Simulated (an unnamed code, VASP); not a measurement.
# Cross-check of MgSc2 (Sc-Mg-Sc stack, (100) layers) between VASP and the unnamed code, part 2 of 2

Aim: how closely do two programs agree when they are given the same cell, functional and k mesh? Of the first pair: The structure shown is the start of the unnamed-code relaxation below; VASP solves that cell, so the two are compared at the walk's first step.

VASP 6.6.1 and the unnamed code.

So far. Step 3 (VASP: single point, PBEsol, start cell, pair 1): The run ends at a pressure of -0.78 GPa, with forces up to 0.27 eV/Å.

## Step 6: VASP: single point, PBEsol, relaxed cell, pair 2

Level of this step: PBEsol; plane waves and PAW (Sc_sv, Mg) (VASP).

The same cell, functional, mesh and smearing now go to VASP, with its own data sets.

Contents of INCAR:

```
SYSTEM = MgSc2
PREC = Accurate
ENCUT = 520
EDIFF = 1E-06
NELM = 120
ISMEAR = 0
SIGMA = 0.1
LREAL = .FALSE.
ALGO = Normal
GGA = PS
NBANDS = 18
LASPH = .TRUE.
LORBIT = 11
LWAVE = .FALSE.
LCHARG = .FALSE.
ISIF = 2
LDIPOL = .TRUE.
IDIPOL = 3
DIPOL = 0.5 0.5 0.236
LVHAR = .TRUE.
GGA_COMPAT = .FALSE.
NELMDL = -8
KPAR = 2
```

Contents of POSCAR:

```
MgSc2
1.0
    3.0652333620      0.0000000000      0.0000000000
    0.0000000000      3.0652333620      0.0000000000
    0.0000000000      0.0000000000     32.8625553076
Sc Mg
2 1
Direct
    0.0000000000      0.0000000000      0.1669870120
    0.0000000000      0.0000000000      0.3056262664
    0.5000000000      0.5000000000      0.2363066392
```

Contents of KPOINTS:

```
Automatic mesh
0
Gamma
10 10 1
0 0 0
```

Potentials, in the order of the species: Sc_sv and Mg (PBE family, release 64).

Launch:

```sh
$ mpirun -np 2 vasp_std
```

Numbers of over 12 decimals in the logs are rounded to 6 here.

The log of the run:

```text
[banner, memory and clock lines left out]
running    2 mpi-ranks, on    1 nodes
[...]
[... a notice as in an earlier step ...]

 LDA part: xc-table for (Slater+PW92), standard interpolation
 POSCAR, INCAR and KPOINTS ok, starting setup
[...]
entering main loop
       N       E                     dE             d eps       ncg     rms          rms(c)
DAV:   1     0.309085855895E+03    0.30909E+03   -0.10626E+04  1004   0.982E+02
DAV:   2    -0.228141740849E+01   -0.31137E+03   -0.30703E+03  1092   0.452E+02
DAV:   3    -0.152040204330E+02   -0.12923E+02   -0.12558E+02  1210   0.113E+02
DAV:   4    -0.156004463136E+02   -0.39643E+00   -0.39113E+00  1256   0.155E+01
[...]
DAV:  24    -0.130019893066E+02   -0.29314E-05   -0.11665E-07   516   0.253E-03    0.222E-04
DAV:  25    -0.130019909441E+02   -0.16375E-05   -0.87200E-08   556   0.257E-03    0.122E-04
DAV:  26    -0.130019917976E+02   -0.85356E-06   -0.15904E-08   494   0.128E-03
   1 F= -.13001992E+02 E0= -.12983087E+02  d E =-.378094E-01
```

Parts of OUTCAR (step 6):

```text
  Total        0.0117009      0.0117009      0.0082961      0.0000000      0.0000000      0.0000000
  in kB        0.0607156      0.0607156      0.0430484      0.0000000      0.0000000      0.0000000
  external PRESSURE =       0.0548265 kB  Pullay stress =       0.0000000 kB

 POSITION                                       TOTAL-FORCE (eV/Angst)
 -----------------------------------------------------------------------------------
      0.00000      0.00000      5.48762        -0.000000     -0.000000     -0.006866
      0.00000      0.00000     10.04366         0.000000      0.000000      0.006866
      1.53262      1.53262      7.76564        -0.000000      0.000000      0.000000
 -----------------------------------------------------------------------------------
    total drift:                                0.000000     -0.000000      0.000030

  FREE ENERGIE OF THE ION-ELECTRON SYSTEM (eV)
  ---------------------------------------------------
  free  energy   TOTEN  =       -13.0019917976 eV

  energy  without entropy=      -12.9641824045  energy(sigma->0) =      -12.98308710

[... 1 part as in an earlier step ...]

[... 2 further parts left out ...]
[key lines of the parts left out:]
E-fermi :  -1.8140
```

The run ends at a pressure of 0.01 GPa, with forces up to 0.0069 eV/Å.

## Step 7: Differences

What differs besides the data sets and the points named for the pairs above, as far as they apply: the data sets hold 32 valence electrons in the unnamed code (on its default PAW (the set named soft_2) files) and 24 in VASP. Total energies have different zeros and are not compared.

The largest component of a force difference here is 6 meV/Å. Where the cell holds vacuum, a pressure given here is an average over it and none of the material.

## Step 8: unnamed code: relaxation, PBEsol

This run makes the geometry at which the two programs are then compared.

The structure compared here is the end of the unnamed-code relaxation.

Contents of input.yaml:

```yaml
crystal:
  lattice:
    - [3.065233362, 0.0, 0.0]
    - [0.0, 3.065233362, 0.0]
    - [0.0, 0.0, 32.8625553076]
  atoms:
    - { symbol: Sc, position: [0.0, 0.0, 0.166987012] }
    - { symbol: Mg, position: [0.5, 0.5, 0.2363066392] }
    - { symbol: Sc, position: [0.0, 0.0, 0.3056262664] }
  periodic: [true, true, false]
kpoints:
  mp_grid: { grid: [10, 10, 1] }
hamiltonian:
  xc: pbesol
scf:
  occupations: { method: methfessel_paxton, width: 0.2 }
output:
  forces: true
  stress: true
  eigenvalues: true
relax:
  adjacent_minimum: "off"
  f_tol: 0.001
  max_steps: 60
  cell: { stress_2d_tol: 0.002 }
```

Launch:

```sh
$ dft run input.yaml --threads 4 --pin off --max-ram 16384MiB --backend cpu --events-out ev --progress --plain --runs-dir out
```

The log of the run:

```text
[...]
Crystal: 3 atoms, lattice volume = 308.765 Å³
Basis set: ecut = 420 eV, 6029 PW (Γ), exchange–correlation on 48×48×450 points (8 copies of the dense FFT grid, shifted against one another)
Bands: 20, of which v1, the nominal top of the filled ones, is band 16 counted from 1 (15 counted from 0)
Symmetry: 16 space group operations
[...]
k-points: 21 of 100
[...]
k-point 20: bands = [... 12 lower, -4.9466, -4.7732, -3.7133, -3.7133, -2.9113, -2.9113, -2.4473, -1.2418]
--- Relaxed structure (5 steps of the walk, 5 accepted, 1 SCFs on fresh bases) ---
[...]
cell:  # Å, volume = 307.2964 Å³
    - [3.057934, 0, 0.0]
    - [0, 3.057934, 0.0]
    - [0.0, 0.0, 32.8625553076]
  atoms:
    - { symbol: Sc, position: [0, 0, 0.166590] }
    - { symbol: Mg, position: [0.5, 0.5, 0.236307] }
    - { symbol: Sc, position: [0, 0, 0.306024] }
[key lines of the parts left out:]
SCF converged after 10 iterations
Free energy (F): -6132.835389 eV
Fermi energy:    -3.502500 eV
P = ½ c Tr σ = -0.0000 N/m
```

Run time: 13 s. Hardware: 4 threads of Arm Neoverse V2, shared host; peak memory 0.66 GiB.

## Step 9: VASP: single point, PBEsol, relaxed cell, pair 3

The same cell, functional, mesh and smearing now go to VASP, with its own data sets.

INCAR: that of step 6 with these lines changed.

```diff
@@ -5,4 +5,4 @@
 NELM = 120
-ISMEAR = 0
-SIGMA = 0.1
+ISMEAR = 1
+SIGMA = 0.2
 LREAL = .FALSE.
```

Contents of POSCAR:

```
MgSc2
1.0
    3.0579338885      0.0000000000      0.0000000000
    0.0000000000      3.0579338885      0.0000000000
    0.0000000000      0.0000000000     32.8625553076
Sc Mg
2 1
Direct
    0.0000000000      0.0000000000      0.1665896694
    0.0000000000      0.0000000000      0.3060236090
    0.5000000000      0.5000000000      0.2363066392
```

KPOINTS is that of step 6.

Launch:

```sh
$ mpirun -np 2 vasp_std
```

The log of the run:

```text
[... set-up lines as in an earlier step ...]
 entering main loop
       N       E                     dE             d eps       ncg     rms          rms(c)
DAV:   1     0.314215207173E+03    0.31422E+03   -0.10539E+04   996   0.977E+02
DAV:   2    -0.171866769544E+01   -0.31593E+03   -0.31116E+03  1140   0.469E+02
DAV:   3    -0.151544299653E+02   -0.13436E+02   -0.13128E+02  1240   0.106E+02
DAV:   4    -0.155565086487E+02   -0.40208E+00   -0.39842E+00  1248   0.153E+01
[...]
DAV:  24    -0.129856647264E+02   -0.19448E-05   -0.60328E-08   540   0.231E-03    0.188E-04
DAV:  25    -0.129856665720E+02   -0.18456E-05   -0.70207E-08   548   0.190E-03    0.132E-04
DAV:  26    -0.129856674332E+02   -0.86122E-06   -0.17935E-08   502   0.129E-03
   1 F= -.12985667E+02 E0= -.12982138E+02  d E =-.105896E-01
```

Parts of OUTCAR (step 9):

```text
  Total        0.0075516      0.0075516      0.0027927      0.0000000      0.0000000      0.0000000
  in kB        0.0393722      0.0393722      0.0145604      0.0000000      0.0000000      0.0000000
  external PRESSURE =       0.0311016 kB  Pullay stress =       0.0000000 kB

 POSITION                                       TOTAL-FORCE (eV/Angst)
 -----------------------------------------------------------------------------------
      0.00000      0.00000      5.47456         0.000000     -0.000000     -0.005477
      0.00000      0.00000     10.05672         0.000000     -0.000000      0.005477
      1.52897      1.52897      7.76564         0.000000      0.000000     -0.000000
 -----------------------------------------------------------------------------------
    total drift:                                0.000000      0.000000     -0.000041

  FREE ENERGIE OF THE ION-ELECTRON SYSTEM (eV)
  ---------------------------------------------------
  free  energy   TOTEN  =       -12.9856674332 eV

  energy  without entropy=      -12.9750777886  energy(sigma->0) =      -12.98213755

[... 1 part as in an earlier step ...]

[... 2 further parts left out ...]
[key lines of the parts left out:]
E-fermi :  -1.8388
```

The run ends at a pressure of 0.00 GPa, with forces up to 0.0055 eV/Å.

## Step 10: Side by side

What differs besides the data sets and the points named for the pairs above, as far as they apply: the data sets hold 32 valence electrons in the unnamed code (on its default PAW (the set named soft_2) files) and 24 in VASP. Total energies have different zeros and are not compared.

The largest component of a force difference here is 6 meV/Å. Where the cell holds vacuum, a pressure given here is an average over it and none of the material.

## Step 11: Results

```json
{"r.m.s. force difference (single point, PBEsol, start cell, pair 1)": "2.0 meV/Å", "r.m.s. force difference (single point, PBEsol, relaxed cell, pair 2)": "2.8 meV/Å", "r.m.s. force difference (single point, PBEsol, relaxed cell, pair 3)": "2.6 meV/Å"}
```

In words: The r.m.s. force difference is 2.8 meV/Å (single point, PBEsol, relaxed cell, pair 2), within the 12 meV/Å picked in this series as the mark of a large difference. The data sets hold unlike numbers of valence electrons (32 in the unnamed code and 24 in VASP), so part of the differences may come from the potentials. How closely two codes agree says nothing of how well the functional describes the real material.

[Lines on the potential files, build, host, timing and source positions are cut from VASP's logs without a mark.]

[Logs are printed without paths, hosts, clocks, repeated set-up lines and the standing remarks that a program may print on its own settings, such as how far it seeks lower states.]

[Hosts, paths, dates, database ids (printed as entryN), source tags and the programs' standing remarks are cut or masked in the printed files.]
